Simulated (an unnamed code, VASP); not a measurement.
**ZrTeSe in two plane-wave programs**

Aim: how closely do two programs agree when they are given the same cell, functional and k mesh? The cell is taken from a series of runs on this material, whose earlier steps may have relaxed, scaled, displaced or heated it; both programs get it as it stands.

Method: plane waves, with VASP 6.6.1 beside it; PBE, in the unnamed code.

**1. The structure**

The cell holds 3 atoms: 1 Zr, 1 Se and 1 Te. Its edges and angles: a = 3.967 Å, b = 3.967 Å, c = 30.000 Å, α = 90.0°, β = 90.0°, γ = 120.0°. Vacuum lies along c.

**2. The unnamed code: zone-centre phonons, PBE, pair 1**

The unnamed code runs on its PAW soft_1 files.

Second derivatives magnify differences that forces hide, and they need a tight electronic threshold.

input.yaml

```yaml
crystal:
  lattice:
    - [3.9667623092, 0.0, 0.0]
    - [-1.9833811546, 3.4353169306, 0.0]
    - [0.0, 0.0, 30.0]
  atoms:
    - { symbol: Zr, position: [0.0, 0.0, 0.3368261221] }
    - { symbol: Se, position: [0.3333333333, 0.6666666667, 0.3847678992] }
    - { symbol: Te, position: [0.6666666667, 0.3333333333, 0.2750726454] }
  periodic: [true, true, false]
kpoints:
  mp_grid: { grid: [12, 12, 1] }
hamiltonian:
  xc: pbe
  pseudopotentials: { kind: paw, paw: { folder: soft_1 } }
scf:
  occupations: { method: methfessel_paxton, width: 0.2 }
output:
  eigenvalues: true
phonons:
  method: dfpt
```

Started as:

```sh
$ dft run input.yaml --threads 4 --pin off --max-ram 16384MiB --backend cpu --events-out ev --progress --plain --runs-dir out
```

Numbers of over 12 decimals in the logs are rounded to 6 here.

The program printed:

```text
Engine: dft, aarch64-unknown-linux-gnu
Pseudopotentials: kind: paw
Pseudopotential: Zr, paw, valence charge 12, recommended cutoff 420 eV (normal), soft_1/Zr.paw
Pseudopotential: Se, paw, valence charge 16, recommended cutoff 420 eV (normal), soft_1/Se.paw
Pseudopotential: Te, paw, valence charge 16, recommended cutoff 420 eV (normal), soft_1/Te.paw
Functional definition: PBE
  parameter kappa = 0.804
  parameter beta = 0.066725
  exchange = pbe_x(kappa = kappa, mu = beta*pi^2/3)
  correlation = pbe_c(beta = beta)
Crystal: 3 atoms, lattice volume = 408.813 Å³
Basis set: ecut = 420 eV, 8081 PW (Γ), exchange–correlation on 54×54×432 points (8 copies of the dense FFT grid, shifted against one another)
Bands: 27, of which v1, the nominal top of the filled ones, is band 22 counted from 1 (21 counted from 0)
Symmetry: 6 space group operations
k-points: 43 of 144 (irreducible under 2 space group operations, time reversal used)
Non-local potential: Zr, projectors of the file, l = 0: 3, l = 1: 2, l = 2: 2, l = 3: 1
Non-local potential: Se, projectors of the file, l = 0: 2, l = 1: 2, l = 2: 3, l = 3: 1
Non-local potential: Te, projectors of the file, l = 0: 2, l = 1: 2, l = 2: 2, l = 3: 1
PAW form: soft (Blöchl's): semilocal exchange-correlation on the pseudo side does not see the compensation charge
PAW one-centre angular grid: Zr, 590 points (default); XC on 64 Gauss nodes
PAW one-centre angular grid: Se, 590 points (default); XC on 64 Gauss nodes
PAW one-centre angular grid: Te, 590 points (default); XC on 64 Gauss nodes
Initial density: superposition of atomic densities (neutral atoms: chi_scale 0, normalization atom)
Initial wavefunctions: pseudopotential atomic-orbital guess
Functional: x = pbe(κ = 0.804, μ = 0.219515), c = pbe(β = 0.066725)
SCF iter   1: F=—  HF=-16636.712893 eV  |F-HF|=—  |Δ(HF+E_count)|=         —  Δρ=1.50e-2  dr2=1.45e0  ethr=3.10e-3  ⟨swp⟩=12.4  Hψ=7567  notcnv=0
preconditioner: auto → LDOS  [insulator: Δε(μ)=0.422 eV  Ē_g=7.557 eV  σ=0.200 eV  W_gap=0.94  n_scr=46 (ndim 8)  ℏωp=7.3 eV  f_vac=0.754  D(μ)=0.17/eV (n_scr^D=2)  ε∞_Penn≈1.9  β→1.0]
SCF iter   2: F=—  HF=-16636.945631 eV  |F-HF|=—  |Δ(HF+E_count)|=   2.33e-1  S|Δr|=    0.00e0  Δρ=1.60e-2  dr2=2.21e0  ethr=3.10e-3  ⟨swp⟩=4.0  Hψ=3107  notcnv=0  defer=4
SCF iter   3: F=—  HF=-16636.353648 eV  |F-HF|=—  |Δ(HF+E_count)|=   5.92e-1  S|Δr|=    0.00e0  Δρ=2.24e-3  dr2=5.08e-2  ethr=3.10e-3  ⟨swp⟩=4.3  Hψ=3021  notcnv=0  defer=4
SCF iter   4: F=—  HF=-16636.352056 eV  |F-HF|=—  |Δ(HF+E_count)|=   1.59e-3  S|Δr|=    0.00e0  Δρ=1.00e-3  dr2=1.65e-2  ethr=1.15e-4  ⟨swp⟩=3.1  Hψ=2229  notcnv=0  defer=1
SCF iter   5: F=—  HF=-16636.349112 eV  |F-HF|=—  |Δ(HF+E_count)|=   2.94e-3  S|Δr|=    0.00e0  Δρ=2.24e-4  dr2=9.06e-4  ethr=3.76e-5  ⟨swp⟩=2.9  Hψ=1766  notcnv=0  defer=1
SCF iter   6: F=—  HF=-16636.349123 eV  |F-HF|=—  |Δ(HF+E_count)|=   1.01e-5  S|Δr|=    0.00e0  Δρ=1.47e-4  dr2=5.25e-4  ethr=2.06e-6  ⟨swp⟩=3.0  Hψ=1812  notcnv=0  defer=1
SCF iter   7: F=—  HF=-16636.349103 eV  |F-HF|=—  |Δ(HF+E_count)|=   1.96e-5  S|Δr|=    0.00e0  Δρ=5.48e-5  dr2=4.72e-5  ethr=1.19e-6  ⟨swp⟩=1.9  Hψ=1418  notcnv=0  defer=1
SCF iter   8: F=—  HF=-16636.349106 eV  |F-HF|=—  |Δ(HF+E_count)|=   2.66e-6  S|Δr|=    0.00e0  Δρ=1.56e-5  dr2=3.51e-6  ethr=1.07e-7  ⟨swp⟩=2.3  Hψ=1667  notcnv=0  defer=1
SCF iter   9: F=—  HF=-16636.349184 eV  |F-HF|=—  |Δ(HF+E_count)|=   7.80e-5  S|Δr|=    0.00e0  Δρ=2.67e-6  dr2=2.79e-8  ethr=7.97e-9  ⟨swp⟩=3.0  Hψ=1966  notcnv=0  defer=1
SCF iter  10: F=—  HF=-16636.349184 eV  |F-HF|=—  |Δ(HF+E_count)|=   1.03e-7  S|Δr|=    0.00e0  Δρ=8.11e-7  dr2=5.58e-9  ethr=6.35e-11  ⟨swp⟩=4.0  Hψ=2669  notcnv=0  defer=1
SCF iter  11: F=—  HF=-16636.349184 eV  |F-HF|=—  |Δ(HF+E_count)|=   4.07e-9  S|Δr|=    0.00e0  Δρ=1.47e-7  dr2=9.05e-11  ethr=1.27e-11  ⟨swp⟩=2.9  Hψ=2070  notcnv=0  defer=1
SCF iter  12: F=—  HF=-16636.349184 eV  |F-HF|=—  |Δ(HF+E_count)|=   1.24e-9  S|Δr|=    0.00e0  Δρ=5.70e-8  dr2=2.50e-11  ethr=1.00e-12  ⟨swp⟩=14.8  Hψ=8920  notcnv=0
SCF iter  13: F=-16636.349184 eV  HF=-16636.349184 eV  |F-HF|=2.15e-10  |Δ(HF+E_count)|=  3.06e-10  S|Δr|=    0.00e0  Δρ=2.47e-8  dr2=4.69e-12  ethr=1.00e-12  ⟨swp⟩=8.2  Hψ=6101  notcnv=0
SCF 1 converged in 13 iterations: F = -16636.349184 eV  dr2 = 4.69e-12
  greatest PAW one-centre occupation: 1.000 electrons in one spin orbital (limit 2), on the Se atom at site 1 (counted from 0), in its partial waves of l = 2
DFPT response loops at Γ: preconditioner auto → none (partly filled bands, converged f_vac=0.762); β = 0.50; Broyden in place of MSR1
SCF converged after 13 iterations
Stability not checked: this state was not tested for a lower state beside it, because cold or Methfessel-Paxton smearing, or corrected tetrahedra, fill the levels in a way that the test cannot read (fill_not_monotonic; see scf.lower_state_search)
Free energy (F): -16636.349184 eV
Harris-Foulkes:  -16636.349184 eV  (|F-HF|=2.15e-10)
Internal energy: -16636.351073 eV  (E = F + TS)
E sigma→0 (E₀):  -16636.349656 eV
Entropy (-TS):   0.001889 eV (0.630 meV/atom)
Fermi energy:    -4.897461 eV
Step filling:    the computed levels leave a gap of 0.0698 eV = 0.3 smearing widths at the electron count; against every level under it full and every level over it empty, smearing changes F+E_penalty+E_count by +0.262 meV and its σ→0 estimate by -0.211 meV
--- Per-component energies (eV) ---
  E_band       = -1400.417349
  E_kinetic    = 596.441919
  E_local      = -79439.810401  (includes V_loc(G=0)·N_el)
  E_nonlocal   = -214.661739
  E_hartree    = 39355.896169
  E_xc         = -361.597225
  E_vxc        = -374.114992  (∫ρ·V_xc dr)
  E_paw        = -9765.932993  (= ΣΔE_a)
  E_vpaw       = -680.064321  (= ΣTr[D̂ρ^β])
  E_aug_tail   = -0.000317  (compensation charges beyond the density's cutoff)
  E_ewald      = 33193.313514
  E_smearing   = 0.001889  (= −TS)
  E_closure    = -0.000000  (closes the sum)
  Σ components = -16636.349184   (vs F -16636.349184, Δ=0.00e0)
--- Band table (eV; the first three rows and the last of 43) ---
  k-point 0: bands = [... 18 lower, -7.8922, -6.4123, -4.8981, -4.8981, -4.3966, -4.3966, -3.7441, -1.2845, ... 1 higher]
  k-point 1: bands = [... 18 lower, -7.8686, -6.2713, -5.5405, -5.2271, -4.2812, -4.0532, -3.5504, -1.6142, ... 1 higher]
  k-point 2: bands = [... 18 lower, -7.8136, -6.6020, -6.0069, -5.6368, -4.3693, -3.6228, -3.2928, -2.0411, ... 1 higher]
  k-point 42: bands = [... 18 lower, -8.0562, -7.5517, -7.2409, -6.6581, -3.9584, -3.4105, -3.0298, -1.9387, ... 1 higher]
--- Phonons (Γ-DFPT): 6 representative perturbations + reference, on 43 of 144 k-points (Σ response iterations 28) ---
  k mesh reduced under 2 symmetry operations, with k and −k counted as one. Each operation leaves every solved perturbation unchanged. A smaller set is not used because it would not reduce the number of displacements times k-points to solve
  ASR residual: 7.234e-5 → 0.000e0 eV/Å²; symmetrization residual: 8.904e-5 eV/Å²
  ASR residual per site (eV/Å²): 7.23e-5 4.67e-5 5.19e-5
  Γ frequencies (cm⁻¹): 0.00 0.00 0.00 88.27 88.27 136.10 136.10 150.30 225.76
  non-analytic LO–TO correction: not included (Born effective charges unavailable; polar crystals: no LO–TO splitting at Γ)
```

The job ended after 1.9 min (4 threads of Arm Neoverse V2, shared host; peak memory 2 GiB).

In the SCF lines HF is the Harris–Foulkes energy and dr2 the Hartree energy of the density residual, in eV; the loop may stop once dr2 is under the threshold and the program's other checks hold. Hψ counts applications of the Hamiltonian.

(Part 1 of 3 ends here.)

[Lines on the potential files, build, host, timing and source positions are cut from VASP's logs without a mark.]

[Logs are printed without paths, hosts, clocks, repeated set-up lines and the standing remarks that a program may print on its own settings, such as how far it seeks lower states.]

[Hosts, paths, dates, database ids (printed as entryN), source tags and the programs' standing remarks are cut or masked in the printed files.]

[VASP runs that did not converge can be left out without a line of their own.]
